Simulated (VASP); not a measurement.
**CaB6 with LDA: from relaxation to properties**

Aim: relax CaB6 with LDA, compute its properties on that cell and hold them against experiment. The steps: full relaxation (LDA), second relaxation, single point with fields (LDA), bands along the symmetry lines (LDA), density of states (LDA), optical spectrum (LDA), band structure (HSE06) and band structure (TB-mBJ). Left out of this account: 1 further run (relaxation: it shows nothing beyond the runs told). The start is a cell from a database of measured crystal structures.

Calculated with VASP 6.6.1; LDA; plane waves and PAW (Ca_sv, B), in the first sound run; inputs show where later runs differ.

**What experiment says.**

For CaB6, cubic hexaboride (Al-flux-grown single crystal, chemical potential at bottom of conduction band), “Bulk Band Gaps in Divalent Hexaborides” (2001, arxiv:cond-mat/0107429) gives, by ARPES combined with RIXS and x-ray absorption: band gap (X-point gap between valence band maximum and conduction band minimum) 1.15 eV [Conduction band not seen in ARPES; gap is valence band to Fermi level, with the Fermi …].

The database entry behind the starting cell differs from later determinations by our own check (0.1 to 0.3 % short, old inner coordinate), so it need not match the best structure at ambient conditions.

## 1. The starting structure

Before any relaxation, the start is as follows. It takes space group Pm-3m (No. 221, cubic). The conventional cell has a = 4.145 Å, b = 4.145 Å, c = 4.145 Å, α = 90.00°, β = 90.00°, γ = 90.00°. Ca has 24 B at 3.05 Å nearest. Nearest to B lie 6 B at 1.72 to 2.43 Å and 4 Ca at 3.05 Å. Farther neighbours are not listed.

## 2. Full relaxation (LDA)

Properties are meant for the cell that this level of theory prefers, so cell and atoms are relaxed first (ISIF = 3) until forces and stress are small; EDIFFG sets the threshold. LDA, the lowest rung, knows the local density alone.

INCAR reads:

```
SYSTEM = CaB6
PREC = Accurate
ENCUT = 420
EDIFF = 1E-06
NELM = 100
ISMEAR = 0
SIGMA = 0.05
LREAL = .FALSE.
ALGO = Normal
GGA = CA
NBANDS = 21
LORBIT = 11
LWAVE = .FALSE.
LCHARG = .FALSE.
KPAR = 4
IBRION = 2
NSW = 60
ISIF = 3
EDIFFG = -0.01
```

POSCAR reads:

```
CaB6
1.0
    4.1450000000      0.0000000000      0.0000000000
    0.0000000000      4.1450000000      0.0000000000
    0.0000000000      0.0000000000      4.1450000000
Ca B
1 6
Direct
    0.5000000000      0.5000000000      0.5000000000
    0.0000000000      0.0000000000      0.2930000000
    0.0000000000      0.0000000000      0.7070000000
    0.2930000000      0.0000000000      0.0000000000
    0.7070000000      0.0000000000      0.0000000000
    0.0000000000      0.2930000000      0.0000000000
    0.0000000000      0.7070000000      0.0000000000
```

KPOINTS reads:

```
Automatic mesh
0
Gamma
6 6 6
0 0 0
```

PAW data sets: Ca_sv and B (LDA family, release 64).

Started as:

```sh
$ mpirun -np 4 vasp_std
```

The program printed:

```text
[banner, memory and clock lines left out]
running    4 mpi-ranks, on    1 nodes
 distrk:  each k-point on    1 cores,    4 groups
 distr:  one band on    1 cores,    1 groups

 POSCAR found type information on POSCAR CaB
 POSCAR found :  2 types and       7 ions
 LDA part: xc-table for (Slater(with rela. corr.)+CA(PZ))
 , standard interpolation
 POSCAR, INCAR and KPOINTS ok, starting setup
 FFT: planning ... GRIDC
 FFT: planning ... GRID_SOFT
 FFT: planning ... GRID
 WAVECAR not read
 entering main loop
       N       E                     dE             d eps       ncg     rms          rms(c)
DAV:   1     0.127277837255E+03    0.12728E+03   -0.11922E+04   840   0.106E+03
DAV:   2    -0.485195956073E+02   -0.17580E+03   -0.17135E+03  1072   0.276E+02
DAV:   3    -0.558788136468E+02   -0.73592E+01   -0.73346E+01  1435   0.514E+01
DAV:   4    -0.560089820670E+02   -0.13017E+00   -0.12991E+00  1208   0.553E+00
DAV:   5    -0.560125494250E+02   -0.35674E-02   -0.35671E-02  1302   0.703E-01    0.101E+01
DAV:   6    -0.505864974821E+02    0.54261E+01   -0.77785E+00  1110   0.150E+01    0.487E+00
DAV:   7    -0.497497006230E+02    0.83680E+00   -0.60028E+00  1157   0.107E+01    0.140E+00
DAV:   8    -0.497980071375E+02   -0.48307E-01   -0.14424E+00  1093   0.644E+00    0.107E+00
DAV:   9    -0.497230579149E+02    0.74949E-01   -0.17851E-01  1106   0.222E+00    0.257E-01
DAV:  10    -0.497196081527E+02    0.34498E-02   -0.40865E-02  1200   0.971E-01    0.127E-01
DAV:  11    -0.497197672570E+02   -0.15910E-03   -0.27959E-03  1054   0.305E-01    0.602E-02
DAV:  12    -0.497198374140E+02   -0.70157E-04   -0.25130E-04  1217   0.762E-02    0.419E-02
DAV:  13    -0.497197350228E+02    0.10239E-03   -0.44006E-04  1092   0.112E-01    0.339E-03
DAV:  14    -0.497197366318E+02   -0.16090E-05   -0.22348E-05  1041   0.308E-02    0.321E-03
DAV:  15    -0.497197366039E+02    0.27916E-07   -0.42340E-07   697   0.374E-03
   1 F= -.49719737E+02 E0= -.49719586E+02  d E =-.497197E+02
 curvature:   0.00 expect dE= 0.000E+00 dE for cont linesearch  0.000E+00
 trial: gam= 0.00000 g(F)=  0.393E+00 g(S)=  0.693E-01 ort = 0.000E+00 (trialstep = 0.100E+01)
 search vector abs. value=  0.462E+00
 bond charge predicted
       N       E                     dE             d eps       ncg     rms          rms(c)
DAV:   1    -0.499830485638E+02   -0.26331E+00   -0.35322E+01   885   0.366E+01    0.294E+00
DAV:   2    -0.496855362725E+02    0.29751E+00   -0.11981E+00  1035   0.727E+00    0.141E+00
DAV:   3    -0.496160328741E+02    0.69503E-01   -0.39277E-01  1092   0.371E+00    0.209E-01
DAV:   4    -0.496175251555E+02   -0.14923E-02   -0.27936E-02  1113   0.973E-01    0.153E-01
DAV:   5    -0.496181605436E+02   -0.63539E-03   -0.20298E-03  1359   0.188E-01    0.921E-02
DAV:   6    -0.496183414338E+02   -0.18089E-03   -0.23244E-04  1250   0.113E-01    0.180E-02
DAV:   7    -0.496183556124E+02   -0.14179E-04   -0.38372E-05  1471   0.290E-02    0.635E-03
DAV:   8    -0.496183547886E+02    0.82374E-06   -0.23109E-06   976   0.104E-02
   2 F= -.49618355E+02 E0= -.49618351E+02  d E =0.101382E+00
[...]
3 F= -.49821763E+02 E0= -.49821623E+02  d E =-.102026E+00
[...]
4 F= -.49836282E+02 E0= -.49836159E+02  d E =-.145189E-01
[...]
5 F= -.49841296E+02 E0= -.49841167E+02  d E =-.195328E-01
[...]
6 F= -.49841183E+02 E0= -.49841052E+02  d E =0.112669E-03
 trial-energy change:    0.000113  1 .order    0.000114   -0.000330    0.000559
 step:   0.3069(harm=  0.3069)  dis= 0.00054  next Energy=   -49.841357 (dE=-0.613E-04)
 bond charge predicted
       N       E                     dE             d eps       ncg     rms          rms(c)
DAV:   1    -0.498414349440E+02   -0.25221E-03   -0.90479E-03   870   0.571E-01    0.430E-02
DAV:   2    -0.498413719927E+02    0.62951E-04   -0.28612E-04  1002   0.110E-01    0.206E-02
DAV:   3    -0.498413567772E+02    0.15215E-04   -0.87559E-05  1002   0.542E-02    0.330E-03
DAV:   4    -0.498413569552E+02   -0.17800E-06   -0.67700E-06  1059   0.154E-02
   7 F= -.49841357E+02 E0= -.49841227E+02  d E =-.612428E-04
 curvature:  -0.17 expect dE=-0.274E-07 dE for cont linesearch -0.777E-08
 trial: gam= 0.00580 g(F)=  0.884E-08 g(S)=  0.155E-06 ort =-0.450E-05 (trialstep = 0.723E+00)
 search vector abs. value=  0.126E-06
 reached required accuracy - stopping structural energy minimisation
```

The job ended after 16 s (4 MPI ranks of Intel Xeon Platinum 8488C (Sapphire Rapids), shared host; peak memory 0.61 GiB).

Lines that name or quote the potential files are left out of all logs, and their timing lines are given in words.

OUTCAR, selected parts (step 2):

```text
ion  position               nearest neighbor table
   1  0.500  0.500  0.500-
   2  0.000  0.000  0.293-   3 1.72   4 1.72   5 1.72   6 1.72   7 1.72
   3  0.000  0.000  0.707-   2 1.72   4 1.72   5 1.72   6 1.72   7 1.72
   4  0.293  0.000  0.000-   5 1.72   3 1.72   2 1.72   6 1.72   7 1.72
   5  0.707  0.000  0.000-   4 1.72   3 1.72   2 1.72   6 1.72   7 1.72
   6  0.000  0.293  0.000-   7 1.72   3 1.72   4 1.72   5 1.72   2 1.72
   7  0.000  0.707  0.000-   6 1.72   3 1.72   4 1.72   5 1.72   2 1.72

  LATTYP: Found a simple cubic cell.
 ALAT       =     4.1450000000

 Subroutine GETGRP returns: Found 48 space group operations
 (whereof 48 operations were pure point group operations)

The static configuration has the point symmetry O_h .

 Found     20 irreducible k-points:

   k-points           NKPTS =     20   k-points in BZ     NKDIM =     20   number of bands    NBANDS=     21

   dimension x,y,z NGX =    28 NGY =   28 NGZ =   28
   dimension x,y,z NGXF=    56 NGYF=   56 NGZF=   56

   ENCUT  =  420.0 eV  30.87 Ry    5.56 a.u.   6.93  6.93  6.93*2*pi/ulx,y,z

   NELECT =      28.0000    total number of electrons

 k-points in reciprocal lattice and weights: Automatic mesh
   0.00000000  0.00000000  0.00000000       0.005
   0.16666667  0.00000000  0.00000000       0.028
   0.33333333  0.00000000  0.00000000       0.028
   0.50000000  0.00000000  0.00000000       0.014
   0.16666667  0.16666667  0.00000000       0.056
   0.33333333  0.16666667  0.00000000       0.111
   0.50000000  0.16666667  0.00000000       0.056
   0.33333333  0.33333333  0.00000000       0.056
   0.50000000  0.33333333  0.00000000       0.056
[...]
0.50000000  0.50000000  0.33333333       0.028
   0.50000000  0.50000000  0.50000000       0.005

 average (electrostatic) potential at core
       1 -44.6162       2 -31.5580       3 -31.5580       4 -31.5580       5 -31.5580
       6 -31.5580       7 -31.5580

 E-fermi :   4.8949

 k-point     1 :       0.0000    0.0000    0.0000
  band No.  band energies     occupation
    ...
     10      -0.3508      2.00000
     11      -0.3508      2.00000
     12       4.5276      2.00000
     13       4.5276      2.00000
     14       4.5276      2.00000
     15       7.7409      0.00000
     16       7.7409      0.00000
     17       7.7409      0.00000
     18       8.2174      0.00000
     19       8.2174      0.00000
    ...

 k-point     2 :       0.1667    0.0000    0.0000
  band No.  band energies     occupation
    ...
     10      -0.2526      2.00000
     11       0.7414      2.00000
     12       3.8283      2.00000
     13       3.8283      2.00000
     14       4.6203      2.00000
     15       6.3219      0.00000
     16       8.4135      0.00000
     17       8.4135      0.00000
     18       8.4204      0.00000
     19       9.4471      0.00000
    ...

 k-point     3 :       0.3333    0.0000    0.0000
  band No.  band energies     occupation
    ...
     10      -0.0291      2.00000
     11       2.3231      2.00000
     12       2.8479      2.00000
     13       2.8479      2.00000
     14       4.8290      1.93749
     15       5.1059      0.00000
     16       8.3096      0.00000
     17       8.3096      0.00000
     18       8.8077      0.00000
     19       8.9436      0.00000
    ...

  Total       -0.0027368     -0.0027368     -0.0027368     -0.0000000      0.0000000     -0.0000000
  in kB       -0.0640391     -0.0640391     -0.0640391     -0.0000000      0.0000000     -0.0000000
  external PRESSURE =      -0.0640391 kB  Pullay stress =       0.0000000 kB

  energy-cutoff  :      420.00
  volume of cell :       68.47
      direct lattice vectors                 reciprocal lattice vectors
     4.091056141 -0.000000000 -0.000000000     0.244435658 -0.000000000 -0.000000000
     0.000000000  4.091056141 -0.000000000     0.000000000  0.244435658 -0.000000000
     0.000000000  0.000000000  4.091056141     0.000000000  0.000000000  0.244435658

 POSITION                                       TOTAL-FORCE (eV/Angst)
 -----------------------------------------------------------------------------------
      2.04553      2.04553      2.04553         0.000000      0.000000      0.000000
      0.00000      0.00000      1.22097         0.000000      0.000000      0.000175
      0.00000      0.00000      2.87009        -0.000000     -0.000000     -0.000175
      1.22097      4.09106     -0.00000         0.000175     -0.000000     -0.000000
      2.87009      0.00000      4.09106        -0.000175      0.000000      0.000000
      0.00000      1.22097     -0.00000         0.000000      0.000175     -0.000000
      0.00000      2.87009     -0.00000        -0.000000     -0.000175      0.000000
 -----------------------------------------------------------------------------------
    total drift:                                0.000000      0.000000      0.000000

  FREE ENERGIE OF THE ION-ELECTRON SYSTEM (eV)
  ---------------------------------------------------
  free  energy   TOTEN  =       -49.8413569552 eV

  energy  without entropy=      -49.8410978942  energy(sigma->0) =      -49.84122742

 reached required accuracy - stopping structural energy minimisation

 total charge
# of ion       s       p       d       tot
------------------------------------------
    1        2.014   5.835   0.237   8.085
    2        0.704   1.414   0.000   2.118
    3        0.704   1.414   0.000   2.118
    4        0.704   1.414   0.000   2.118
    5        0.704   1.414   0.000   2.118
    6        0.704   1.414   0.000   2.118
    7        0.704   1.414   0.000   2.118
--------------------------------------------------
tot          6.240  14.320   0.237  20.796

[... 3 further parts left out ...]
```

The gap is read on the k-mesh alone, so it is an upper bound where the band edges lie off the mesh. The run keeps the 48 symmetry operations of its start, so it cannot find a distortion of lower symmetry.

Relaxation path:

```csv
step,energy less that of the first step (eV),largest force (eV/Å),pressure (GPa),volume (Å³)
1,0.0000,1.1648,-4.12,71.22
2,0.1014,2.2516,-1.61,68.55
3,-0.1020,0.1865,-3.75,70.07
4,-0.1165,0.0418,2.01,67.65
5,-0.1216,0.0371,0.01,68.45
6,-0.1214,0.0628,-0.02,68.51
7,-0.1216,0.0002,-0.01,68.47
```

```csv
"conventional cell, symmetrised",before,after,change
a (Å),4.145,4.091,-1.3 %
b (Å),4.145,4.091,-1.3 %
c (Å),4.145,4.091,-1.3 %
volume (Å³/atom),10.17,9.78,-3.9 %
```

The atoms that moved most (Å, as changes of fractional coordinates times the final cell):

```csv
atom,dx,dy,dz,length
B2,0.000,0.000,0.022,0.022
B4,0.022,0.000,0.000,0.022
B6,0.000,0.022,0.000,0.022
B3,0.000,0.000,-0.022,0.022
B7,0.000,-0.022,0.000,0.022
B5,-0.022,0.000,0.000,0.022
```

Final coordinates:

```xyz
7
Lattice="4.0911 0.0000 0.0000 0.0000 4.0911 0.0000 0.0000 0.0000 4.0911" Properties=species:S:1:pos:R:3 pbc="T T T"
Ca    2.0455    2.0455    2.0455
B     0.0000    0.0000    1.2210
B     0.0000    0.0000    2.8701
B     1.2210    0.0000    0.0000
B     2.8701    0.0000    0.0000
B     0.0000    1.2210    0.0000
B     0.0000    2.8701    0.0000
```

Numbers from this step:

* electrons: 28
* bands: 21
* irreducible k-points: 20
* symmetry operations: 48
* free energy (TOTEN): -49.84 eV
* energy at zero smearing: -49.84 eV
* Fermi energy: 4.895 eV
* pressure: -0.006404 GPa
* metallic: no
* valence top at k: 0.3333, 0, 0
* conduction bottom at k: 0.5, 0, 0
* least direct gap at k: 0.3333, 0, 0
* SCF cycles over all ionic steps: 56
* gap on the k-mesh: 0.1201 eV
* least direct gap on the k-mesh: 0.2769 eV

It ends with forces under 0.001 eV/Å and a pressure of -0.01 GPa. The volume lies -3.9 % from that of the database's start, which holds the thermal and zero-point expansion of its experiment. LDA is known to overbind.

## A fault in the set-up: a gap that belongs to the k points

The gap of the cell relaxation in step 2 is read on a 6×6×6 mesh. That only samples the bands. Where the band edges lie between the points the gap comes out too wide, and bands that touch or cross can seem to have a gap. VASP doesn't warn of that.

Below, "first run" is the cell relaxation in step 2. The reruns are single points on the cell at which that run ended, with a narrow smearing, on meshes that are multiples of six and so hold the zone's halves and thirds. Changes from the first run's INCAR to the rerun's:

```diff
-SIGMA = 0.05
+SIGMA = 0.01
-IBRION = 2
-NSW = 60
-ISIF = 3
+ISIF = 2
-EDIFFG = -0.01
```

The rerun's KPOINTS:

```
Automatic mesh
0
Gamma
18 18 18
0 0 0
```

Started by `mpirun -np 4 vasp_std`, the last run ends with:

```text
DAV:  13    -0.498376202908E+02    0.96988E-04   -0.45109E-04 12390   0.105E-01    0.343E-03
DAV:  14    -0.498376220045E+02   -0.17136E-05   -0.18963E-05 11665   0.278E-02    0.363E-03
DAV:  15    -0.498376217565E+02    0.24795E-06   -0.54694E-07  7462   0.476E-03
   1 F= -.49837622E+02 E0= -.49837598E+02  d E =-.473117E-04
```

The runs side by side ("none" means an overlap, or a gap under 0.02 eV):

| run | k mesh | gap (eV) | wall time |
| --- | --- | --- | --- |
| first run | 6×6×6 | 0.120 | 16 s on 4 ranks |
| the same again | 6×6×6 | 0.120 | 22 s on 4 ranks |
| test | 12×12×12 | 0.061 | 14 s on 4 ranks |
| rerun | 18×18×18 | none | 50 s on 4 ranks |

The first run was on 4 MPI ranks of Intel Xeon Platinum 8488C (Sapphire Rapids), shared host. The later ones used another build of VASP 6.6.1, on AMD EPYC (Zen 3 and Zen 4) in virtual machines on shared hosts, so their times compare only roughly.

The gap of 0.120 eV came from the sampling. With LDA, this cell of CaB6 has none above 0.02 eV: its bands overlap, touch or nearly touch, so at this level it is a metal or semimetal for practical purposes. Whether the real material has a gap is another question, since such functionals tend to underestimate gaps. Where the text above gives it a gap or calls it not metallic, that holds for the sampled points alone. Any other gap in this study is an upper bound in the same way, and wasn't redone in this section.

(Continued in part 2 of 5.)

[Lines on the potential files, build, host, timing and source positions are cut from VASP's logs without a mark.]

[Logs are printed without paths, hosts, clocks, repeated set-up lines and the standing remarks that a program may print on its own settings, such as how far it seeks lower states.]

[Hosts, paths, dates, database ids (printed as entryN), source tags and the programs' standing remarks are cut or masked in the printed files.]

[In band tables of VASP the shares of atoms and orbitals are scaled to a sum of 1 inside the atoms' spheres.]
